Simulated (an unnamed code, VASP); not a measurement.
# Cross-check of Te2Mo between VASP and the unnamed code, part 2 of 2

One calculation is typed for both programs; each brings its own data sets. How far apart do they land? The cell is taken from a series of runs on this material, whose earlier steps may have relaxed, scaled, displaced or heated it; both programs get it as it stands.

VASP 6.6.1 and the unnamed code.

So far: Set-up; VASP: zone-centre phonons, PBEsol.

## 3. The unnamed code: zone-centre phonons, PBEsol

Level of this step: the unnamed code beside VASP: Kohn-Sham DFT, plane waves, PBEsol (unnamed code).

The unnamed code runs on its PAW soft_1 files.

The same cell, functional, mesh and smearing now go to the unnamed code, which takes its cutoff from its data sets.

Input file input.yaml:

```yaml
crystal:
  lattice:
    - [3.6010829685, 0.0, 0.0]
    - [-1.8005414842, 2.9701231731, 0.0]
    - [0.0, 0.0, 30.424]
  atoms:
    - { symbol: Mo, position: [0.0, 0.0, 0.328687878] }
    - { symbol: Te, position: [0.3383864688, 0.6767729376, 0.3886476708] }
    - { symbol: Te, position: [0.6616135312, 0.3232270624, 0.2687280852] }
  periodic: [true, true, false]
kpoints:
  mp_grid: { grid: [15, 15, 1] }
hamiltonian:
  xc: pbesol
  pseudopotentials: { kind: paw, paw: { folder: soft_1 }, xc_functional: pbe }
scf:
  occupations: { method: methfessel_paxton, width: 0.2 }
output:
  eigenvalues: true
phonons:
  method: dfpt
```

Run with:

```bash
$ dft run input.yaml --threads 4 --pin off --max-ram 16384MiB --backend cpu --events-out ev --progress --plain --runs-dir out
```

Numbers of over 12 decimals in the logs are rounded to 6 here.

The program printed:

```text
Warning: crystal.symmetry: narrowed to the stabiliser of the run's FFT grids — unitary ops 4 → 2. A phonons.method: dfpt run fills in the rows of the dynamical matrix that it does not solve by its symmetry operations, which is exact only for operations that map its FFT grids onto themselves: filled in by any other, the frequencies could depend on the order in which like atoms are typed, or, by more than the grids' own error, on where the crystal sits among the grids' points. Excluded: 2 operations. The run can therefore solve more perturbations, solve them on more k-points, or both, and cost more. [rest of the remark cut]
Engine: dft, aarch64-unknown-linux-gnu
Pseudopotentials: kind: paw
Pseudopotential: Mo, paw, valence charge 14, recommended cutoff 420 eV (normal), soft_1/Mo.paw
Pseudopotential: Te, paw, valence charge 16, recommended cutoff 420 eV (normal), soft_1/Te.paw
Functional definition: PBEsol
  exchange = pbesol_x
  correlation = pbesol_c
Crystal: 3 atoms, lattice volume = 325.405 Å³
Basis set: ecut = 420 eV, 6295 PW (Γ), exchange–correlation on 60×60×432 points (8 copies of the dense FFT grid, shifted against one another)
Bands: 28, of which v1, the nominal top of the filled ones, is band 23 counted from 1 (22 counted from 0)
Symmetry: 4 space group operations
k-points: 64 of 225 (irreducible under 2 space group operations, time reversal used)
Non-local potential: Mo, projectors of the file, l = 0: 3, l = 1: 2, l = 2: 2, l = 3: 1
Non-local potential: Te, projectors of the file, l = 0: 2, l = 1: 2, l = 2: 2, l = 3: 1
PAW form: soft (Blöchl's): semilocal exchange-correlation on the pseudo side does not see the compensation charge
PAW frozen core: Mo, regenerated for the run's functional, and the local potential with it (the file was generated under x = pbe(κ = 0.804, μ = 0.219515), c = pbe(β = 0.066725))
PAW frozen core: Te, regenerated for the run's functional, and the local potential with it (the file was generated under x = pbe(κ = 0.804, μ = 0.219515), c = pbe(β = 0.066725))
PAW one-centre angular grid: Mo, 590 points (default); XC on 64 Gauss nodes
PAW one-centre angular grid: Te, 590 points (default); XC on 64 Gauss nodes
Initial density: superposition of atomic densities (neutral atoms: chi_scale 0, normalization atom)
Initial wavefunctions: pseudopotential atomic-orbital guess
Functional: x = pbesol(κ = 0.804, μ = 0.123457), c = pbesol(β = 0.046)
SCF iter   1: F=—  HF=-18701.649252 eV  |F-HF|=—  |Δ(HF+E_count)|=         —  Δρ=2.41e-2  dr2=2.61e0  ethr=3.10e-3  ⟨swp⟩=15.2  Hψ=13653  notcnv=0
preconditioner: auto → LDOS  [metal: Δε(μ)=0.007 eV  Ē_g=7.612 eV  σ=0.200 eV  W_gap=0.03  n_scr=18 (ndim 8)  ℏωp=8.7 eV  f_vac=0.738  D(μ)=1.23/eV (n_scr^D=6)  β→1.0]
SCF iter   2: F=—  HF=-18701.292987 eV  |F-HF|=—  |Δ(HF+E_count)|=   3.56e-1  S|Δr|=    0.00e0  Δρ=1.85e-2  dr2=1.50e0  ethr=3.10e-3  ⟨swp⟩=4.0  Hψ=5004  notcnv=0
SCF iter   3: F=—  HF=-18700.926093 eV  |F-HF|=—  |Δ(HF+E_count)|=   3.67e-1  S|Δr|=    0.00e0  Δρ=3.63e-3  dr2=6.64e-2  ethr=3.10e-3  ⟨swp⟩=4.3  Hψ=4842  notcnv=0  defer=2
SCF iter   4: F=—  HF=-18700.913914 eV  |F-HF|=—  |Δ(HF+E_count)|=   1.22e-2  S|Δr|=    0.00e0  Δρ=6.18e-4  dr2=1.47e-3  ethr=1.44e-4  ⟨swp⟩=3.5  Hψ=3887  notcnv=0  defer=2
SCF iter   5: F=—  HF=-18700.913764 eV  |F-HF|=—  |Δ(HF+E_count)|=   1.50e-4  S|Δr|=    0.00e0  Δρ=2.27e-4  dr2=4.10e-4  ethr=3.19e-6  ⟨swp⟩=3.4  Hψ=4083  notcnv=0  defer=2
SCF iter   6: F=—  HF=-18700.913726 eV  |F-HF|=—  |Δ(HF+E_count)|=   3.88e-5  S|Δr|=    0.00e0  Δρ=5.51e-5  dr2=8.82e-6  ethr=8.92e-7  ⟨swp⟩=3.8  Hψ=4045  notcnv=0  defer=2
SCF iter   7: F=—  HF=-18700.913730 eV  |F-HF|=—  |Δ(HF+E_count)|=   4.77e-6  S|Δr|=    0.00e0  Δρ=1.33e-5  dr2=4.74e-7  ethr=1.92e-8  ⟨swp⟩=4.1  Hψ=4138  notcnv=0  defer=2
SCF iter   8: F=—  HF=-18700.913824 eV  |F-HF|=—  |Δ(HF+E_count)|=   9.35e-5  S|Δr|=    0.00e0  Δρ=2.53e-6  dr2=2.42e-8  ethr=1.03e-9  ⟨swp⟩=3.8  Hψ=4056  notcnv=0  defer=2
SCF iter   9: F=—  HF=-18700.913824 eV  |F-HF|=—  |Δ(HF+E_count)|=   3.20e-8  S|Δr|=    0.00e0  Δρ=6.01e-7  dr2=1.41e-9  ethr=5.26e-11  ⟨swp⟩=4.0  Hψ=4348  notcnv=0  defer=2
SCF iter  10: F=—  HF=-18700.913824 eV  |F-HF|=—  |Δ(HF+E_count)|=   4.47e-9  S|Δr|=    0.00e0  Δρ=1.91e-7  dr2=1.42e-10  ethr=3.05e-12  ⟨swp⟩=3.4  Hψ=3979  notcnv=0  defer=2
SCF iter  11: F=—  HF=-18700.913824 eV  |F-HF|=—  |Δ(HF+E_count)|=  5.46e-11  S|Δr|=    0.00e0  Δρ=6.02e-8  dr2=1.21e-11  ethr=1.00e-12  ⟨swp⟩=3.2  Hψ=3820  notcnv=0  defer=2
SCF iter  12: F=-18700.913824 eV  HF=-18700.913824 eV  |F-HF|=2.91e-11  |Δ(HF+E_count)|=   2.09e-9  S|Δr|=    0.00e0  Δρ=1.27e-8  dr2=5.50e-13  ethr=1.00e-12  ⟨swp⟩=15.6  Hψ=14061  notcnv=0
SCF 1 converged in 12 iterations: F = -18700.913824 eV  dr2 = 5.50e-13
  greatest PAW one-centre occupation: 0.998 electrons in one spin orbital (limit 2), on the Mo atom at site 0 (counted from 0), in its partial waves of l = 0
DFPT response loops at Γ: preconditioner auto → none (partly filled bands, converged f_vac=0.743); β = 0.50; Broyden in place of MSR1
SCF converged after 12 iterations
Stability not checked: this state was not tested for a lower state beside it, because cold or Methfessel-Paxton smearing, or corrected tetrahedra, fill the levels in a way that the test cannot read (fill_not_monotonic; see scf.lower_state_search)
Free energy (F): -18700.913824 eV
Harris-Foulkes:  -18700.913824 eV  (|F-HF|=2.91e-11)
Internal energy: -18700.916785 eV  (E = F + TS)
E sigma→0 (E₀):  -18700.914564 eV
Entropy (-TS):   0.002961 eV (0.987 meV/atom)
Fermi energy:    -4.250831 eV
--- Per-component energies (eV) ---
  E_band       = -1364.024736
  E_kinetic    = 767.639113
  E_local      = -107002.342925  (includes V_loc(G=0)·N_el)
  E_nonlocal   = 288.995390
  E_hartree    = 52979.691215
  E_xc         = -417.753033
  E_vxc        = -422.373980  (∫ρ·V_xc dr)
  E_paw        = -12342.882574  (= ΣΔE_a)
  E_vpaw       = -955.324851  (= ΣTr[D̂ρ^β])
  E_aug_tail   = 0.000217  (compensation charges beyond the density's cutoff)
  E_ewald      = 47024.776890
  E_core_change = 0.958922  (= ΣΔE_core)
  E_smearing   = 0.002961  (= −TS)
  E_closure    = 0.000000  (closes the sum)
  Σ components = -18700.913824   (vs F -18700.913824, Δ=0.00e0)
--- Band table (eV; the first three rows and the last of 64) ---
  k-point 0: bands = [... 19 lower, -6.7081, -5.5254, -5.2821, -4.9396, -3.1834, -2.7666, -0.8042, -0.6818, ... 1 higher]
  k-point 1: bands = [... 19 lower, -6.4344, -5.5432, -5.3861, -5.0334, -3.1490, -3.0772, -1.0407 (-1.0408°), -0.9295, ... 1 higher]
  k-point 2: bands = [... 19 lower, -6.2634, -5.7628, -5.6080, -5.2247, -3.5795, -3.1287, -1.8353, -1.1745, ... 1 higher]
  k-point 63: bands = [... 19 lower, -7.8017, -7.5891, -6.7128, -4.4801, -4.1325, -3.4737, -2.8659, -1.3182, ... 1 higher]
  ° read free of the cell's end (the report's vacuum.weakly_bound_levels)
--- Phonons (Γ-DFPT): 9 representative perturbations + reference, on 64 of 225 k-points (Σ response iterations 41) ---
  ASR residual: 1.025e-4 → 0.000e0 eV/Å²; symmetrization residual: 6.154e-5 eV/Å²
  The last average, over the group as it would stand without the narrowing to the FFT grids, took up to 1.053e-5 eV/Å² of the zone centre's force constants
  ASR residual per site (eV/Å²): 1.02e-4 6.25e-5 6.01e-5
  Γ frequencies (cm⁻¹): 0.00 0.00 0.00 110.91 113.47 159.09 163.30 177.91 251.58
  non-analytic LO–TO correction: not included (Born effective charges unavailable; polar crystals: no LO–TO splitting at Γ)
```

Wall time 3.3 min (4 threads of Arm Neoverse V1, shared host); peak memory 2.2 GiB.

## 4. Differences

Known differences besides the potentials themselves: the unnamed code cuts the interaction across the vacuum, VASP repeats the sheet with a dipole correction (LDIPOL); the data sets hold 46 valence electrons in the unnamed code (on its PAW soft_1 files) and 26 in VASP; the cutoff is 420 eV in the unnamed code and 500 eV in VASP; the unnamed code makes its cores anew for this functional, VASP keeps those of its PBE data sets. Total energies have different zeros and are not compared.

The two programs side by side:

| quantity | unnamed code | VASP | difference |
| --- | --- | --- | --- |
| frequency 1 of the sorted lists (cm⁻¹) | 0.0 | -117.6 | +117.6 |

That frequency is where the two lists differ most. Here are all the zone-centre modes by rising frequency (cm⁻¹; imaginary ones negative). Three are rigid translations and should lie at zero:

| program | modes |
| --- | --- |
| unnamed code | 0.0, 0.0, 0.0, 110.9, 113.5, 159.1, 163.3, 177.9, 251.6 |
| VASP | -117.6, -0.1, 0.0, 111.0, 113.5, 159.7, 163.2, 178.3, 357.0 |

Not compared: the zone-centre modes one by one (VASP has an acoustic mode far from zero). Where the cell holds vacuum, a pressure given here is an average over it and none of the material.

## 5. Further runs

Further runs change the set-up of one program: the unnamed code's method, potentials or start, or VASP's data sets, cutoff or form of LDA. The table gives that difference for each run.

| run | frequency 1 of the sorted lists (cm⁻¹) |
| --- | --- |
| as above | 118 |
| VASP with the data sets Mo and Te_sv_GW and a cutoff of 600 eV | 358 |

## 6. Results

- difference in frequency 1 of the sorted lists (zone-centre phonons, PBEsol): 118 cm⁻¹

**Reading.** The difference in frequency 1 of the sorted lists is 118 cm⁻¹ (zone-centre phonons, PBEsol). The data sets hold unlike numbers of valence electrons (46 in the unnamed code and 26 in VASP), so part of the differences may come from the potentials. Zone-centre phonons, PBEsol, VASP with the data sets Mo and Te_sv_GW and a cutoff of 600 eV: the difference in frequency 1 of the sorted lists goes from 118 to 358 cm⁻¹. How closely two codes agree says nothing of how well the functional describes the real material.

## Rerun: the dipole correction in a response run

The main run discussed here is shown in an earlier part, not in this one.

The input of VASP's phonon run of Te2Mo at PBEsol with ENCUT = 500 combines linear response (IBRION = 8) with the dipole correction (LDIPOL). VASP doesn't warn of that, but in this version the combination can spoil the modes that move atoms along the normal. The modes show it: a free slab can be moved in any direction at no cost, so three of them must be zero, yet only two lie within 10 cm⁻¹ of zero.

The rerun leaves the dipole correction out. Changes to INCAR:

```diff
-LDIPOL = .TRUE.
-IDIPOL = 3
-DIPOL = 0.5 0.5 0.329
-LVHAR = .TRUE.
-KPAR = 2
+KPAR = 8
```

KPAR shares the k points among the ranks. The runs of the test:

| run | LDIPOL |
| --- | --- |
| first run | on |
| rerun | off |
| finite displacements | on |

The modes in cm⁻¹, with imaginary ones negative and each column sorted, so that a row need not be the same vibration throughout:

| no. | first run | rerun | finite displacements | unnamed code, unchanged |
| --- | --- | --- | --- | --- |
| 1 | -117.6 | -0.1 | -0.1 | 0.0 |
| 2 | -0.1 | -0.1 | 0.0 | 0.0 |
| 3 | 0.0 | 0.0 | 0.0 | 0.0 |
| 4 | 111.0 | 111.0 | 111.0 | 110.9 |
| 5 | 113.5 | 113.5 | 113.5 | 113.5 |
| 6 | 159.7 | 159.7 | 159.5 | 159.1 |
| 7 | 163.2 | 163.2 | 163.2 | 163.3 |
| 8 | 178.3 | 177.9 | 177.9 | 177.9 |
| 9 | 357.0 | 252.6 | 252.5 | 251.6 |

Finite displacements (IBRION = 6) are an independent check, and do work with the dipole correction. Row by row, the rerun and that check differ by at most 0.2 cm⁻¹. The first run was on 2 MPI ranks of AMD EPYC 9R45 (Zen 5), shared host. The new runs used another build of VASP 6.6.1, on 8 MPI ranks of AMD EPYC (Zen 3) in a virtual machine, shared host.

The same test was made on these other runs of the study (modes are numbered from the lowest):

| run | quantity | first | rerun |
| --- | --- | --- | --- |
| PBEsol phonon run, Mo + Te_sv_GW | mode 1 (cm⁻¹) | -358.2 | -1.4 |
|  | mode 9 (cm⁻¹) | 586.8 | 251.2 |

The run with the data sets Mo and Te_sv_GW had the dipole correction on too, so the difference in frequency given for it above doesn't measure what the data sets change. Row by row, its rerun and the unnamed code differ by at most 4.3 cm⁻¹.

Row by row, the first run and the rerun differ most at no. 1 (-117.6 against -0.1 cm⁻¹) and no. 9 (357.0 against 252.6 cm⁻¹). Row by row, the rerun and the unnamed code differ by at most 1.1 cm⁻¹. These values supersede the first ones. Other numbers and conclusions that rest on the first run may be off too.

[Lines on the potential files, build, host, timing and source positions are cut from VASP's logs without a mark.]

[Logs are printed without paths, hosts, clocks, repeated set-up lines and the standing remarks that a program may print on its own settings, such as how far it seeks lower states.]

[Hosts, paths, dates, database ids (printed as entryN), source tags and the programs' standing remarks are cut or masked in the printed files.]

[VASP runs that did not converge can be left out without a line of their own.]
